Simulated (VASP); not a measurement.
# Co (P6_3/mmc) in VASP: single point with PBE

Aim: the single point of Co with PBE.

Everything below comes from runs of VASP 6.6.1. Logs are shortened: lines on timing, memory, paths and dates and some standing lists are left out, and cuts for length are marked.

### Step 1. The cell of the first run

Symmetry: P6_3/mmc, No. 194, hexagonal system. The conventional cell has a = 2.592 Å, b = 2.592 Å, c = 4.230 Å, α = 90.00°, β = 90.00°, γ = 120.00°. Co (site symmetry -6m2) has 12 Co at 2.59 Å within 3.4 Å.

### Step 2. Single point, PBE, collinear spin, ferromagnetic start

Contents of INCAR:

```
SYSTEM = Co
  PREC = Accurate
  ENCUT = 600
  EDIFF = 1E-6
  ISMEAR = -1
  SIGMA = 1.0
  LREAL = .FALSE.
  LASPH = .TRUE.
  NELM = 200
  ALGO = Normal
  ISIF = 2
  LWAVE = .FALSE.
  LCHARG = .FALSE.
  ISPIN = 2
  MAGMOM = 1.7 1.7 1.7 1.7 1.7 1.7 1.7 1.7 1.7 1.7 1.7 1.7 1.7 1.7 1.7 1.7
  LORBIT = 11
  LMAXMIX = 4
  GGA = PE
  NBANDS = 90
  GGA_COMPAT = .FALSE.
```

Contents of KPOINTS:

```
regular mesh
0
G
  4 4 2
  0 0 0
```

Contents of POSCAR:

```
Co
1.0
    5.1837571504      0.0000000605      0.0000000000
   -2.5918786276      4.4892653490      0.0000000000
    0.0000000000      0.0000000000      8.4606554671
Co
16
Direct
    0.1666666666      0.3333333334      0.1250000000
    0.3333333334      0.1666666666      0.3750000000
    0.1666666666      0.3333333334      0.6250000000
    0.3333333334      0.1666666666      0.8750000000
    0.1666666666      0.8333333333      0.1250000000
    0.3333333334      0.6666666666      0.3750000000
    0.1666666666      0.8333333333      0.6250000000
    0.3333333334      0.6666666666      0.8750000000
    0.6666666666      0.3333333334      0.1250000000
    0.8333333333      0.1666666666      0.3750000000
    0.6666666666      0.3333333334      0.6250000000
    0.8333333333      0.1666666666      0.8750000000
    0.6666666666      0.8333333333      0.1250000000
    0.8333333333      0.6666666666      0.3750000000
    0.6666666666      0.8333333333      0.6250000000
    0.8333333333      0.6666666666      0.8750000000
```

Potentials or basis: VASP PAW PBE potentials, release 64 (Co).

The run is started by

```console
> cat potpaw_PBE.64/Co/POTCAR > POTCAR
> mpirun -np 1 vasp_std > vasp.out
```

OUTCAR:

```text
SYSTEM = Co
   PREC = Accurate
   ENCUT = 600
   EDIFF = 1E-6
   ISMEAR = -1
   LREAL = .FALSE.
   LASPH = .TRUE.
   NELM = 200
   ISIF = 2
   ISPIN = 2
   LORBIT = 11
   GGA = PE

 ion  position               nearest neighbor table
   1  0.167  0.333  0.125-   6 2.59   8 2.59  10 2.59  12 2.59   2 2.59   4 2.59   5 2.59  13 2.59
                             9 2.59   9 2.59  13 2.59   5 2.59
   2  0.333  0.167  0.375-   9 2.59  11 2.59   5 2.59   7 2.59   1 2.59   3 2.59  10 2.59  14 2.59
                             6 2.59   6 2.59  14 2.59  10 2.59
   3  0.167  0.333  0.625-   6 2.59   8 2.59  10 2.59  12 2.59   2 2.59   4 2.59   7 2.59  15 2.59
                            11 2.59  11 2.59  15 2.59   7 2.59
   4  0.333  0.167  0.875-   9 2.59  11 2.59   5 2.59   7 2.59   1 2.59   3 2.59  12 2.59  16 2.59
                             8 2.59   8 2.59  16 2.59  12 2.59
   5  0.167  0.833  0.125-   2 2.59   4 2.59  14 2.59  16 2.59   6 2.59   8 2.59   1 2.59   9 2.59
                            13 2.59  13 2.59   9 2.59   1 2.59
   6  0.333  0.667  0.375-   1 2.59   3 2.59  13 2.59  15 2.59   5 2.59   7 2.59  14 2.59  10 2.59
                             2 2.59   2 2.59  10 2.59  14 2.59
   7  0.167  0.833  0.625-   2 2.59   4 2.59  14 2.59  16 2.59   6 2.59   8 2.59   3 2.59  11 2.59
                            15 2.59  15 2.59  11 2.59   3 2.59
   8  0.333  0.667  0.875-   1 2.59   3 2.59  13 2.59  15 2.59   5 2.59   7 2.59  16 2.59  12 2.59
                             4 2.59   4 2.59  12 2.59  16 2.59
   9  0.667  0.333  0.125-  14 2.59  16 2.59   2 2.59   4 2.59  10 2.59  12 2.59  13 2.59   5 2.59
[... 22 lines left out ...]
 A1 = (   5.1837571504,   0.0000000605,   0.0000000000)
 A2 = (  -2.5918786276,   4.4892653490,   0.0000000000)
 A3 = (   0.0000000000,   0.0000000000,   8.4606554671)

Analysis of symmetry for initial positions (statically):
=====================================================================
 Subroutine PRICEL returns following result:

  LATTYP: Found a hexagonal cell.
 ALAT       =     2.5918785757
 C/A-ratio  =     1.6321473441
[... 12 lines left out ...]
 Subroutine GETGRP returns: Found 24 space group operations
 (whereof 12 operations were pure point group operations)
 out of a pool of 24 trial point group operations.

The static configuration has the point symmetry D_3d.
 The point group associated with its full space group is D_6h.

Analysis of symmetry for dynamics (positions and initial velocities):
=====================================================================
 Subroutine PRICEL returns following result:

  LATTYP: Found a hexagonal cell.
 ALAT       =     2.5918785757
 C/A-ratio  =     1.6321473441
[... 12 lines left out ...]
 Subroutine GETGRP returns: Found 24 space group operations
 (whereof 12 operations were pure point group operations)
 out of a pool of 24 trial point group operations.

The dynamic configuration has the point symmetry D_3d.
 The point group associated with its full space group is D_6h.

Analysis of structural, dynamic, and magnetic symmetry:
=====================================================================
 Subroutine PRICEL returns following result:

  LATTYP: Found a hexagonal cell.
 ALAT       =     2.5918785757
 C/A-ratio  =     1.6321473441
[... 12 lines left out ...]
 Subroutine GETGRP returns: Found 24 space group operations
 (whereof 12 operations were pure point group operations)
 out of a pool of 24 trial point group operations.

The overall configuration has the point symmetry D_3d.
 The point group associated with its full space group is D_6h.

 Subroutine INISYM returns: Found 24 space group operations
 (whereof 12 operations are pure point group operations),
 and found     8 'primitive' translations

----------------------------------------------------------------------------------------

                                     Primitive cell

  volume of cell :      24.6113

  direct lattice vectors                    reciprocal lattice vectors
     2.591878576  0.000000030  0.000000000     0.385820541  0.222753599  0.000000000
    -1.295939314  2.244632675  0.000000000    -0.000000005  0.445507189  0.000000000
     0.000000000  0.000000000  4.230327734     0.000000000  0.000000000  0.236388304

  length of vectors
     2.591878576  2.591878575  4.230327734     0.445507189  0.445507189  0.236388304

  position of ions in fractional coordinates (direct lattice)
     0.333333333  0.666666667  0.250000000
     0.666666667  0.333333333  0.750000000

  ion indices of the primitive-cell ions
   primitive index   ion index
                 1           1
                 2           2

----------------------------------------------------------------------------------------

 KPOINTS: regular mesh

Automatic generation of k-mesh.
 Grid dimensions read from file:
 generate k-points for:    4    4    2

 Generating k-lattice:

  Cartesian coordinates                     Fractional coordinates (reciprocal lattice)
     0.048227568  0.027844200  0.000000000     0.250000000 -0.000000000  0.000000000
    -0.000000001  0.055688399  0.000000000     0.000000000  0.250000000  0.000000000
     0.000000000  0.000000000  0.059097076     0.000000000  0.000000000  0.500000000

  Length of vectors
     0.055688399  0.055688399  0.059097076

  Shift w.r.t. Gamma in fractional coordinates (k-lattice)
     0.000000000  0.000000000  0.000000000

 Subroutine IBZKPT returns following result:
 ===========================================

 Found      8 irreducible k-points:

 Following reciprocal coordinates:
            Coordinates               Weight
  0.000000  0.000000  0.000000      1.000000
  0.250000  0.000000  0.000000      6.000000
  0.500000  0.000000  0.000000      3.000000
  0.250000  0.250000  0.000000      6.000000
  0.000000  0.000000  0.500000      1.000000
  0.250000  0.000000  0.500000      6.000000
  0.500000  0.000000  0.500000      3.000000
  0.250000  0.250000  0.500000      6.000000
   k-points           NKPTS =      8   k-points in BZ     NKDIM =      8   number of bands    NBANDS=     90
   number of dos      NEDOS =    301   number of ions     NIONS =     16
   total plane-waves  NPLWV = 123480
   dimension x,y,z NGX =    42 NGY =   42 NGZ =   70
   dimension x,y,z NGXF=    84 NGYF=   84 NGZF=  140
   ions per type =              16
   NGX,Y,Z   is equivalent  to a cutoff of  13.47, 13.47, 13.75 a.u.
   NGXF,Y,Z  is equivalent  to a cutoff of  26.94, 26.94, 27.51 a.u.
 SYSTEM =  Co
   PREC   = accura    normal or accurate (medium, high low for compatibility)
   ISTART =      0    job   : 0-new  1-cont  2-samecut
   ICHARG =      2    charge: 1-file 2-atom 10-const
   ISPIN  =      2    spin polarized calculation?
   LNONCOLLINEAR =      F non collinear calculations
   LSORBIT =      F    spin-orbit coupling
   LASPH  =      T    aspherical Exc in radial PAW
   ENCUT  =  600.0 eV  44.10 Ry    6.64 a.u.  10.35 10.35 16.90*2*pi/ulx,y,z
   NELM   =    200;   NELMIN=  2; NELMDL= -5     # of ELM steps
   EDIFF  = 0.1E-05   stopping-criterion for ELM
   LREAL  =      F    real-space projection
   EDIFFG = 0.1E-04   stopping-criterion for IOM
   NSW    =      0    number of steps for IOM
   IBRION =     -1    ionic relax: 0-MD 1-quasi-New 2-CG
   NFREE  =      0    steps in history (QN), initial steepest desc. (CG)
   ISIF   =      2    stress and relaxation
   ISYM   =      2    0-nonsym 1-usesym 2-fastsym
   POTIM  = 0.5000    time-step for ionic-motion
   TEBEG  =    0.0;   TEEND  =   0.0 temperature during run
   PSTRESS=    0.0 pullay stress
   NELECT =     144.0000    total number of electrons
   NUPDOWN=      -1.0000    fix difference up-down
   EMIN   =  10.00;   EMAX   =-10.00  energy-range for DOS
   EFERMI =   0.00;   METHOD = LEGACY
   ISMEAR =    -1;   SIGMA  =   1.00  broadening in eV -4-tet -1-fermi 0-gaus
   EFERMI_NEDOS =   21; number of points for ismear=-14 and -15
   IALGO  =     38    algorithm
   IMIX   =      4    mixing-type and parameters
     AMIX     =   0.40;   BMIX     =  1.00
     AMIX_MAG =   1.60;   BMIX_MAG =  1.00
  volume/ion in A,a.u.               =      12.31        83.04
  Fermi-wavevector in a.u.,A,eV,Ry     =   1.474985  2.787318 29.600584  2.175582
  Thomas-Fermi vector in A             =   2.589690
   LORBIT       =     11    0 simple, 1 ext, 2 COOP (PROOUT), +10 PAW based schemes
   GGA     = PE    functional components
   LHFCALC =     F    Hartree Fock is set to
   AEXX    =    0.0000 exact exchange contribution
   IVDW    =     0    specifies the selected vdW correction
   LEPSILON=     F    determine dielectric tensor
   LRPA    =     F    only Hartree local field effects (RPA)
 spin polarized calculation
  energy-cutoff  :      600.00
  volume of cell :      196.89
 maximum number of plane-waves:      6610
 NGX is ok and might be reduce to    42
   NGX = 21   NGY = 21   NGZ = 33

 number of electron     143.9999916 magnetization      -0.0789156

 number of electron     143.9999916 magnetization       0.0011654

 Free energy of the ion-electron system (eV)
  ---------------------------------------------------
  ext. energy  EPLUGINS =         0.00000000
  ---------------------------------------------------
  free energy    TOTEN  =      -151.68422152 eV

  energy without entropy =      -81.97705286  energy(sigma->0) =     -116.83063719

 E-fermi :   9.0991     XC(G=0): -12.6901

 val. band max:        8.9388937671   @ k =   0.2500   0.2500   0.5000
 cond. band min:       9.3000407401   @ k =   0.2500   0.0000   0.5000
 fundamental gap:      0.3611469730
 Fermi energy:         9.0990615041

 spin component 1

 k-point     1 :       0.0000    0.0000    0.0000
  band No.  band energies     occupation
      1       0.3898      0.99983
      2       2.4745      0.99867
      3       2.4745      0.99867
      4       4.5585      0.98945
      5       4.7838      0.98681
      6       4.7838      0.98681
[... 685 lines left out ...]
     83       8.9388      0.53998
     84       8.9388      0.53998
 Fermi energy:         9.0990615041

 spin component 2

 k-point     1 :       0.0000    0.0000    0.0000
  band No.  band energies     occupation
      1       0.3897      0.99983
      2       2.4744      0.99867
      3       2.4744      0.99867
      4       4.5585      0.98944
      5       4.7838      0.98681
      6       4.7838      0.98681
[... 685 lines left out ...]
     83       8.9389      0.53996
     84       8.9389      0.53996
 [bands above 84 left out]

------------------------ aborting loop because EDIFF is reached ----------------------------------------

  FORCE on cell =-STRESS in cart. coord.  units (eV):
  Direction    XX          YY          ZZ          XY          YZ          ZX
  --------------------------------------------------------------------------------------
  -------------------------------------------------------------------------------------
  Total       -1.9977008     -1.9977008     -2.0625050      0.0000000      0.0000000      0.0000000
  in kB      -16.2561274    -16.2561274    -16.7834658      0.0000000      0.0000000      0.0000000
  external PRESSURE =     -16.4319069 kB  Pullay stress =       0.0000000 kB

 VOLUME and BASIS-vectors are now :
 -----------------------------------------------------------------------------
  energy-cutoff  :      600.00
  volume of cell :      196.89
      direct lattice vectors                 reciprocal lattice vectors
     5.183757150  0.000000061  0.000000000     0.192910270  0.111376800  0.000000000
    -2.591878628  4.489265349  0.000000000    -0.000000003  0.222753595  0.000000000
     0.000000000  0.000000000  8.460655467     0.000000000  0.000000000  0.118194152

 POSITION                                       TOTAL-FORCE (eV/Angst)
 -----------------------------------------------------------------------------------
     -0.00000      1.49642      1.05758        -0.000000      0.000000     -0.000000
      1.29594      0.74821      3.17275         0.000000     -0.000000     -0.000000
     -0.00000      1.49642      5.28791        -0.000000      0.000000      0.000000
      1.29594      0.74821      7.40307         0.000000     -0.000000     -0.000000
     -1.29594      3.74105      1.05758        -0.000000     -0.000000     -0.000000
     -0.00000      2.99284      3.17275         0.000000     -0.000000      0.000000
[... 8 lines left out ...]
      1.29594      3.74105      5.28791        -0.000000     -0.000000     -0.000000
      2.59188      2.99284      7.40307         0.000000      0.000000      0.000000
 -----------------------------------------------------------------------------------
    total drift:                               -0.000000      0.000000      0.000000

  FREE ENERGIE OF THE ION-ELECTRON SYSTEM (eV)
  ---------------------------------------------------
  free  energy   TOTEN  =      -151.6842215188 eV

  energy  without entropy=      -81.9770528574  energy(sigma->0) =     -116.83063719

 total charge

# of ion       s       p       d       tot
------------------------------------------
    1        0.447   0.430   7.192   8.068
    2        0.447   0.430   7.192   8.068
    3        0.447   0.430   7.192   8.068
    4        0.447   0.430   7.192   8.068
    5        0.447   0.430   7.192   8.068
    6        0.447   0.430   7.192   8.068
[... 8 lines left out ...]
   15        0.447   0.430   7.192   8.068
   16        0.447   0.430   7.192   8.068
--------------------------------------------------
tot          7.146   6.873 115.072 129.091

 magnetization (x)

# of ion       s       p       d       tot
------------------------------------------
    1       -0.000  -0.000   0.000   0.000
    2       -0.000  -0.000   0.000   0.000
    3       -0.000  -0.000   0.000   0.000
    4       -0.000  -0.000   0.000   0.000
    5       -0.000  -0.000   0.000   0.000
    6       -0.000  -0.000   0.000   0.000
[... 8 lines left out ...]
   15       -0.000  -0.000   0.000   0.000
   16       -0.000  -0.000   0.000   0.000
--------------------------------------------------
tot         -0.000  -0.000   0.001   0.001
```

Run time: 66 min. Hardware: 1 thread of Intel Xeon 8259CL, shared host; peak memory 0.59 GiB.

Results:

```yaml
Free_energy: -151.6842 eV
Pressure: -1.6 GPa
Band_gap_on_the_k_mesh: zero (filled and empty bands overlap)
Net_moment: 0.00 μB per cell
Valence_electrons_inside_the_program's_atomic_spheres: Co 8.07
```

Caveat: the k points lie up to 0.37 Å⁻¹ apart; the highest band isn't always empty, so the run may have too few bands; so wide a smearing shifts energies and pressures; the moments typed at the start vanished in this run.

The gap in the log of VASP goes by the Fermi energy; the results here count the filled bands.

A closer look at the VASP input:

There is a warning in the output of the VASP run above:

```
Your highest band is occupied at some k-points! Unless you are
performing a calculation for an insulator or semiconductor, without
unoccupied bands, you have included TOO FEW BANDS!! Please increase
the parameter NBANDS in file INCAR to ensure that the highest band
is unoccupied at all k-points. It is always recommended to include
a few unoccupied bands to accelerate the convergence of
molecular-dynamics runs (even for insulators or semiconductors),
since the presence of unoccupied bands improves wavefunction
prediction and helps to suppress 'band-crossings'.
```

With 90 bands the highest one wasn't always empty. A run without an empty band can't tell whether further states should be occupied, and if they should, its results are off.

The run was repeated with this line in the INCAR, and nothing else changed:

```
NBANDS = 126
```

The warning no longer appears.

|  | first run | second run |
| --- | --- | --- |
| energy per atom, σ → 0 (eV) | -7.3019 | -7.2514 |
| pressure (GPa) | -1.64 | -0.15 |

With the change the energy per atom rises by 0.0505 eV and the pressure rises by 1.49 GPa. As far as this setting goes, the second run's values are the better ones. The other settings and the input cell are as before, and weren't tested.

Both runs used VASP 6.6.1, the later one in a build with local bug fixes that don't change this comparison. The second took 11 min on one core of an Intel Xeon Platinum 8375C, on a shared host.
